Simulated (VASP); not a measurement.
# SrTe (Pm-3m) in VASP: a series of runs

Aim: see how the results for SrTe move with the level of theory and the settings. Levels: r2SCAN, PBE. Tasks: G0W0 quasiparticle levels.

Everything below comes from runs of VASP 6.6.1. Logs are shortened: lines on timing, memory, paths and dates and some standing lists are left out, and cuts for length are marked.

## 1. The cell of the first run

It takes space group Pm-3m (No. 221, cubic). The conventional cell has a = 4.079 Å, b = 4.079 Å, c = 4.079 Å, α = 90.00°, β = 90.00°, γ = 90.00°. Sr (site symmetry m-3m) has 8 Te at 3.53 Å and 6 Sr at 4.08 Å within 4.6 Å. Te (site symmetry m-3m) has 8 Sr at 3.53 Å and 6 Te at 4.08 Å within 4.6 Å.

## 2. G0W0 quasiparticle levels, r2SCAN

Input file POSCAR:

```
SrTe
1.0
    4.0789689554      0.0000000000      0.0000000000
    0.0000000000      4.0789689554      0.0000000000
    0.0000000000      0.0000000000      4.0789689554
Sr Te
1 1
Direct
    0.0000000000      0.0000000000      0.0000000000
    0.5000000000      0.5000000000      0.5000000000
```

Input file INCAR.step1:

```
PREC = Accurate
ENCUT = 500
EDIFF = 1E-8
ISMEAR = 0
SIGMA = 0.01
LREAL = F
LASPH = T
NELM = 80
ALGO = Normal
LWAVE = T
LCHARG = F
METAGGA = R2SCAN
LMIXTAU = T
```

Input file INCAR.step2:

```
PREC = Accurate
ENCUT = 500
EDIFF = 1E-8
ISMEAR = 0
SIGMA = 0.01
LREAL = F
LASPH = T
NELM = 1
ALGO = Exact
LWAVE = T
LCHARG = F
METAGGA = R2SCAN
LMIXTAU = T
NBANDS = 263
LOPTICS = T
ISTART = 1
```

Input file INCAR.step3:

```
PREC = Accurate
ENCUT = 500
EDIFF = 1E-8
ISMEAR = 0
SIGMA = 0.01
LREAL = F
LASPH = T
ALGO = EVGW0
LWAVE = F
LCHARG = F
METAGGA = R2SCAN
LMIXTAU = T
NELMGW = 1
NBANDS = 263
ENCUTGW = 140.0
NOMEGA = 48
PRECFOCK = Fast
ISTART = 1
NBANDSGW = 16
```

Input file KPOINTS:

```
Automatic mesh
0
Gamma
  4 4 4
```

Potentials or basis: VASP PAW PBE potentials, release 64 (Sr_sv_GW, Te_GW).

Command:

```sh
> cat potpaw_PBE.64/Sr_sv_GW/POTCAR potpaw_PBE.64/Te_GW/POTCAR > POTCAR
> cp INCAR.step1 INCAR
> mpirun -np 1 vasp_std > vasp.out
> cp INCAR.step2 INCAR
> mpirun -np 1 vasp_std > vasp.out
> cp INCAR.step3 INCAR
> mpirun -np 1 vasp_std > vasp.out
```

OUTCAR:

```text
PREC = Accurate
   ENCUT = 500
   EDIFF = 1E-8
   ISMEAR = 0
   LREAL = F
   LASPH = T
   METAGGA = R2SCAN
   NELMGW = 1
   ENCUTGW = 140.0
   PRECFOCK = Fast
   ISTART = 1

 ion  position               nearest neighbor table
   1  0.000  0.000  0.000-   2 3.53   2 3.53   2 3.53   2 3.53   2 3.53   2 3.53   2 3.53   2 3.53

   2  0.500  0.500  0.500-   1 3.53   1 3.53   1 3.53   1 3.53   1 3.53   1 3.53   1 3.53   1 3.53

  LATTYP: Found a simple cubic cell.
 ALAT       =     4.0789689554

  Lattice vectors:

 A1 = (   4.0789689554,   0.0000000000,   0.0000000000)
 A2 = (   0.0000000000,   4.0789689554,   0.0000000000)
 A3 = (   0.0000000000,   0.0000000000,   4.0789689554)

Analysis of symmetry for initial positions (statically):
=====================================================================
 Subroutine PRICEL returns:
 Original cell was already a primitive cell.

 Routine SETGRP: Setting up the symmetry group for a
 simple cubic supercell.

 Subroutine GETGRP returns: Found 48 space group operations
 (whereof 48 operations were pure point group operations)
 out of a pool of 48 trial point group operations.

The static configuration has the point symmetry O_h .

Analysis of symmetry for dynamics (positions and initial velocities):
=====================================================================
 Subroutine PRICEL returns:
 Original cell was already a primitive cell.

 Routine SETGRP: Setting up the symmetry group for a
 simple cubic supercell.

 Subroutine GETGRP returns: Found 48 space group operations
 (whereof 48 operations were pure point group operations)
 out of a pool of 48 trial point group operations.

The dynamic configuration has the point symmetry O_h .

 Subroutine INISYM returns: Found 48 space group operations
 (whereof 48 operations are pure point group operations),
 and found     1 'primitive' translations

----------------------------------------------------------------------------------------

                                     Primitive cell

  volume of cell :      67.8658

  direct lattice vectors                    reciprocal lattice vectors
     4.078968955  0.000000000  0.000000000     0.245159993  0.000000000  0.000000000
     0.000000000  4.078968955  0.000000000     0.000000000  0.245159993  0.000000000
     0.000000000  0.000000000  4.078968955     0.000000000  0.000000000  0.245159993

  length of vectors
     4.078968955  4.078968955  4.078968955     0.245159993  0.245159993  0.245159993

  position of ions in fractional coordinates (direct lattice)
     0.000000000  0.000000000  0.000000000
     0.500000000  0.500000000  0.500000000

  ion indices of the primitive-cell ions
   primitive index   ion index
                 1           1
                 2           2

----------------------------------------------------------------------------------------

 KPOINTS: Automatic mesh

Automatic generation of k-mesh.
 Grid dimensions read from file:
 generate k-points for:    4    4    4

 Generating k-lattice:

  Cartesian coordinates                     Fractional coordinates (reciprocal lattice)
     0.061289998  0.000000000  0.000000000     0.250000000  0.000000000  0.000000000
     0.000000000  0.061289998  0.000000000     0.000000000  0.250000000  0.000000000
     0.000000000  0.000000000  0.061289998     0.000000000  0.000000000  0.250000000

  Length of vectors
     0.061289998  0.061289998  0.061289998

  Shift w.r.t. Gamma in fractional coordinates (k-lattice)
     0.000000000  0.000000000  0.000000000

 Subroutine IBZKPT returns following result:
 ===========================================

 Found     10 irreducible k-points:

 Following reciprocal coordinates:
            Coordinates               Weight
  0.000000  0.000000  0.000000      1.000000
  0.250000  0.000000  0.000000      6.000000
  0.500000  0.000000  0.000000      3.000000
  0.250000  0.250000  0.000000     12.000000
  0.500000  0.250000  0.000000     12.000000
  0.500000  0.500000  0.000000      3.000000
  0.250000  0.250000  0.250000      8.000000
  0.500000  0.250000  0.250000     12.000000
  0.500000  0.500000  0.250000      6.000000
  0.500000  0.500000  0.500000      1.000000
   k-points           NKPTS =     10   k-points in BZ     NKDIM =     64   number of bands    NBANDS=    263
   number of dos      NEDOS =    301   number of ions     NIONS =      2
   total plane-waves  NPLWV =  27000
   dimension x,y,z NGX =    30 NGY =   30 NGZ =   30
   dimension x,y,z NGXF=    60 NGYF=   60 NGZF=   60
   ions per type =               1   1
   NGX,Y,Z   is equivalent  to a cutoff of  12.23, 12.23, 12.23 a.u.
   NGXF,Y,Z  is equivalent  to a cutoff of  24.45, 24.45, 24.45 a.u.
 SYSTEM =  unknown system
   PREC   = accura    normal or accurate (medium, high low for compatibility)
   ISTART =      1    job   : 0-new  1-cont  2-samecut
   ICHARG =      0    charge: 1-file 2-atom 10-const
   ISPIN  =      1    spin polarized calculation?
   LNONCOLLINEAR =      F non collinear calculations
   LSORBIT =      F    spin-orbit coupling
   LASPH  =      T    aspherical Exc in radial PAW
   ENCUT  =  500.0 eV  36.75 Ry    6.06 a.u.   7.44  7.44  7.44*2*pi/ulx,y,z
   NELM   =     60;   NELMIN=  2; NELMDL=  0     # of ELM steps
   EDIFF  = 0.1E-07   stopping-criterion for ELM
   LREAL  =      F    real-space projection
   EDIFFG = 0.1E-06   stopping-criterion for IOM
   NSW    =      0    number of steps for IOM
   IBRION =     -1    ionic relax: 0-MD 1-quasi-New 2-CG
   NFREE  =      0    steps in history (QN), initial steepest desc. (CG)
   ISIF   =      0    stress and relaxation
   ISYM   =      3    0-nonsym 1-usesym 2-fastsym
   POTIM  = 0.5000    time-step for ionic-motion
   TEBEG  =    0.0;   TEEND  =   0.0 temperature during run
   PSTRESS=    0.0 pullay stress
   NELECT =      16.0000    total number of electrons
   NUPDOWN=      -1.0000    fix difference up-down
   EMIN   =  10.00;   EMAX   =-10.00  energy-range for DOS
   EFERMI =   0.00;   METHOD = LEGACY
   ISMEAR =     0;   SIGMA  =   0.01  broadening in eV -4-tet -1-fermi 0-gaus
   EFERMI_NEDOS =   21; number of points for ismear=-14 and -15
   IALGO  =     38    algorithm
   IMIX   =      4    mixing-type and parameters
     AMIX     =   0.40;   BMIX     =  1.00
     AMIX_MAG =   1.60;   BMIX_MAG =  1.00
  volume/ion in A,a.u.               =      33.93       228.99
  Fermi-wavevector in a.u.,A,eV,Ry     =   1.011341  1.911158 13.916193  1.022811
  Thomas-Fermi vector in A             =   2.144385
   LORBIT       =      0    0 simple, 1 ext, 2 COOP (PROOUT), +10 PAW based schemes
   METAGGA = R2SCAN    functional components
   LHFCALC =     T    Hartree Fock is set to
   PRECFOCK=fast      Normal, Fast or Accurate (Low or Medium for compatibility)
   ENCUT4O =  -1.0   cutoff for four orbital integrals eV
   NKREDX  =     1    reduce k-point grid by
   NKREDY  =     1    reduce k-point grid by
   NKREDZ  =     1    reduce k-point grid by
   AEXX    =    1.0000 exact exchange contribution
   HFSCREEN=    0.0000 screening length (either q_TF or 0.3 A-1)
   HFSCREENC=   0.0000 screening length for correlation (either q_TF or 0.3 A-1)
   ENCUTFOCK=  -1.0 apply spherical cutoff to Coloumb kernel
   IVDW    =     0    specifies the selected vdW correction
   LEPSILON=     F    determine dielectric tensor
   LRPA    =     F    only Hartree local field effects (RPA)
   LRPAFORCE           =     F    calculate RPA forces
   ENCUTGW             = 140.0    cutoff for response function in eV
   ENCUTGWSOFT         = 112.0    soft cutoff for Coulomb kernel in GW response function in eV
   ENCUTLF             =  -1.0    cutoff for local field effects
   NELMGW              =     1    number of iterations in solving QP/BSE equation
   NELMHF              =     1    number of iterations in the inner HF iteration
   NKREDLFX            =     1    NKREDLFY  =   1   NKREDLFZ  =   1
 non-spin polarized calculation
 Gauss-broadening in eV      SIGMA  =   0.01
  energy-cutoff  :      500.00
  volume of cell :       67.87
 maximum number of plane-waves:      1750
 NGX is ok and might be reduce to    30
  NGX = 16; NGY = 16; NGZ = 16
   NGX = 15   NGY = 15   NGZ = 15
 maximum number of plane-waves:       280

 QP shifts <psi_nk| G(iteration)W_0 |psi_nk>: iteration 1
 for sc-GW calculations column KS-energies equals QP-energies in previous step
 and V_xc(KS)=  KS-energies - (<T + V_ion + V_H > + <T+V_H+V_ion>^1  + <V_x>^1)

 k-point   1 :       0.0000    0.0000    0.0000
  band No.  KS-energies  QP-energies   sigma(KS)   V_xc(KS)     V^pw_x(r,r')   Z            occupation Imag(sigma)

      1     -32.0835     -32.4435     -19.3363     -18.7302     -28.9220       0.5939       2.0000       1.0815
      2     -13.3792     -14.7108     -19.1190     -17.2889     -23.0831       0.7276       2.0000       0.3787
      3     -13.3792     -14.7108     -19.1190     -17.2889     -23.0831       0.7276       2.0000       0.3787
      4     -13.3792     -14.7108     -19.1190     -17.2889     -23.0831       0.7276       2.0000       0.3787
      5      -6.2013      -6.7101     -12.1239     -11.4098     -17.1402       0.7126       2.0000       1.2716
      6       4.4628       3.8009     -11.6105     -10.7552     -12.7534       0.7738       2.0000       0.1536
[... 8 lines left out ...]
     15      14.2665      14.6759      -9.2085      -9.7375      -4.3583       0.7739       0.0000      -0.4376
     16      14.2665      14.6759      -9.2085      -9.7375      -4.3583       0.7739       0.0000      -0.4376

 k-point   2 :       0.2500    0.0000    0.0000
  band No.  KS-energies  QP-energies   sigma(KS)   V_xc(KS)     V^pw_x(r,r')   Z            occupation Imag(sigma)

      1     -32.0790     -32.4393     -19.3411     -18.7355     -28.9253       0.5950       2.0000       1.0812
      2     -13.4802     -14.7949     -18.9463     -17.1283     -22.9747       0.7231       2.0000       0.4155
      3     -13.3692     -14.6990     -19.1294     -17.3036     -23.0889       0.7283       2.0000       0.3745
      4     -13.3692     -14.6990     -19.1294     -17.3036     -23.0889       0.7283       2.0000       0.3745
      5      -5.8701      -6.3684     -12.3429     -11.6455     -17.2111       0.7145       2.0000       1.1964
      6       2.2293       1.4837     -10.7094      -9.7253     -12.2908       0.7576       2.0000       0.2202
[... 8 lines left out ...]
     15      12.1069      12.2165      -8.1241      -8.2642      -3.7069       0.7822       0.0000      -0.3074
     16      14.8278      14.9784      -8.9495      -9.1426      -3.9778       0.7794       0.0000      -0.5430

 k-point   3 :       0.5000    0.0000    0.0000
  band No.  KS-energies  QP-energies   sigma(KS)   V_xc(KS)     V^pw_x(r,r')   Z            occupation Imag(sigma)

      1     -32.0745     -32.4356     -19.3459     -18.7408     -28.9286       0.5967       2.0000       1.0808
      2     -13.5777     -14.8773     -18.7861     -16.9805     -22.8766       0.7197       2.0000       0.4512
      3     -13.3591     -14.6878     -19.1394     -17.3183     -23.0937       0.7296       2.0000       0.3704
      4     -13.3591     -14.6878     -19.1394     -17.3183     -23.0937       0.7296       2.0000       0.3704
      5      -5.4814      -5.9574     -12.6174     -11.9512     -17.3196       0.7144       2.0000       1.1114
      6       0.8778       0.0779     -10.4425      -9.3697     -12.5821       0.7457       2.0000       0.3196
[... 114 lines left out ...]
      1     -32.0617     -32.4274     -19.3634     -18.7555     -28.9376       0.6015       2.0000       1.0812
      2     -13.5124     -14.8381     -18.9395     -17.1063     -22.9368       0.7232       2.0000       0.3922
      3     -13.5124     -14.8381     -18.9395     -17.1063     -22.9368       0.7232       2.0000       0.3922
      4     -13.4213     -14.7476     -19.0548     -17.2336     -23.0208       0.7283       2.0000       0.3730
      5      -5.0229      -5.4676     -12.5311     -11.9110     -17.1388       0.7171       2.0000       1.0685
      6       2.0003       1.2693     -11.0079     -10.0376     -12.8286       0.7535       2.0000       0.2402
[... 8 lines left out ...]
     15      12.9637      13.2898      -9.8302     -10.2559      -4.7916       0.7660       0.0000      -0.4742
     16      12.9637      13.2898      -9.8302     -10.2559      -4.7916       0.7660       0.0000      -0.4742

 k-point  10 :       0.5000    0.5000    0.5000
  band No.  KS-energies  QP-energies   sigma(KS)   V_xc(KS)     V^pw_x(r,r')   Z            occupation Imag(sigma)

      1     -32.0576     -32.4242     -19.3694     -18.7602     -28.9408       0.6018       2.0000       1.0806
      2     -13.4969     -14.8131     -18.9531     -17.1321     -22.9391       0.7228       2.0000       0.3801
      3     -13.4969     -14.8131     -18.9531     -17.1321     -22.9391       0.7228       2.0000       0.3801
      4     -13.4969     -14.8131     -18.9531     -17.1321     -22.9391       0.7228       2.0000       0.3801
      5      -4.7322      -5.1640     -12.6611     -12.0605     -17.1573       0.7190       2.0000       1.0151
      6       1.8564       1.1350     -10.8626      -9.9027     -12.6875       0.7516       2.0000       0.2474
[... 8 lines left out ...]
     15      12.2139      12.9046     -11.1634     -12.0805      -6.1546       0.7531       0.0000      -0.3608
     16      12.2139      12.9046     -11.1634     -12.0805      -6.1546       0.7531       0.0000      -0.3608
```

Run time: 19 min. Hardware: 1 thread of Intel Xeon 8259CL, shared host; peak memory 0.97 GiB.

What came out:

| Property | Result |
| --- | --- |
| Quasiparticle gap | 1.55 eV |
| Least direct quasiparticle gap | 1.55 eV |
| Band gap of the starting levels on the mesh | 0.88 eV |
| Least direct gap of the starting levels on the mesh | 0.88 eV |

Caveat: the k points lie up to 0.39 Å⁻¹ apart; screening cutoff and mesh are small and nothing is extrapolated, so the quasiparticle values aren't converged; spin-orbit coupling is left out, which moves the levels of the heavy elements.

(Part 1 of 2 ends here.)

A closer look at the VASP input:

The output of one of the VASP runs behind these results (SrTe, GW on r2SCAN, 4×4×4 mesh) holds a warning:

```
Automatic setting of frequency mesh for GW failed. Frequency mesh
properly not suitable for determining QP energies. Consider
increasing number of kpoints.
```

The frequency grid, with NOMEGA = 48 and OMEGAMAX left to VASP, is too coarse for a Kohn–Sham gap of 0.88 eV. The warning speaks of k-points, but it appears when OMEGAMAX/NOMEGA is more than about half the Kohn–Sham gap, and a denser frequency grid ends it on the same k mesh.

The run was repeated with these lines in the INCAR, all else as before:

```
NOMEGA = 96
OMEGAMAX = 30
```

The warning no longer appears. A third run, with NOMEGA = 192, tests whether that is enough.

|  | first run | second run | third run |
| --- | --- | --- | --- |
| quasiparticle gap (eV) | 1.55 | 1.50 | 1.48 |

The gap is not yet settled: the two finer grids differ by 0.02 eV. VASP's default broadening (CSHIFT) shrinks with the grid's spacing, so finer grids also sharpen the poles, and the three values, 1.48 to 1.55 eV, show the uncertainty from this source. The k mesh, the bands and the response cutoff are unchanged, so this says nothing about their convergence.

All runs used VASP 6.6.1, the later ones in a build with local bug fixes that don't change this comparison. The second took 6.0 min on one core of an Intel Xeon 6975P-C, on a shared host.
